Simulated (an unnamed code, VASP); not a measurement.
# MgO: VASP beside the unnamed code

```
Mg O
1.0
     3.58464    0.00000    0.00000
    -1.79232    3.10439    0.00000
     0.00000    0.00000    3.95213
Mg O
2 2
Direct
  0.66667 0.33333 0.75000
  0.33333 0.66667 0.25000
  0.66667 0.33333 0.25000
  0.33333 0.66667 0.75000
```

Alike in both runs: task single point; functional LDA; k mesh 12 × 12 × 6; occupations gaussian, width 0.05 eV; no spin polarisation.

|  | VASP | unnamed code |
| --- | --- | --- |
| version | VASP 6.6.1 | unnamed code |
| potentials or method | VASP PAW LDA potentials, release 64 (Mg_sv, O), cutoff 600 eV | scalar-relativistic, plane waves, PAW |
| valence electrons in the cell | 32 | 32 |

```tsv
	VASP	unnamed code	unnamed code less VASP
gap on the k mesh at the Fermi level (eV)	3.44	3.43	-0.003
least direct gap on the mesh (eV)	3.44	3.43	-0.003
```

LDA's correlation is that of Perdew and Zunger in VASP and of Perdew and Wang (1992) in the unnamed code.

Noted on VASP's run: the cutoff is short for stress, so the pressure is rough.

A closer look at the VASP input:

A setting needs another look in the VASP run above. ENCUT = 600 eV leaves little margin over the default cutoff (ENMAX) of the Mg_sv potential. An incomplete basis shows most in the stress, where it acts as a false pressure (Pulay stress), and so also in a relaxed cell. The usual choice for stresses is about 1.3 times the largest ENMAX.

So the calculation was run again with this line in the INCAR, all else as before:

```
ENCUT = 650
```

|  | first run | second run |
| --- | --- | --- |
| pressure (GPa) | -1.07 | -1.40 |
| gap on the k mesh (eV) | 3.44 | 3.44 |

With the change the pressure falls by 0.33 GPa. As far as this setting goes, the second run's values are the better ones. The other settings and the input cell are as before, and weren't tested.

Both runs used VASP 6.6.1, the later one in a build with local bug fixes that don't change this comparison.

The programs were launched with these commands:

- VASP: `mpirun -np 1 vasp_std > vasp.out`
- unnamed code: `dft run input.yaml --threads 1 --pin off --max-ram 2560MiB --backend cpu --events-out ev --progress --plain --runs-dir out`
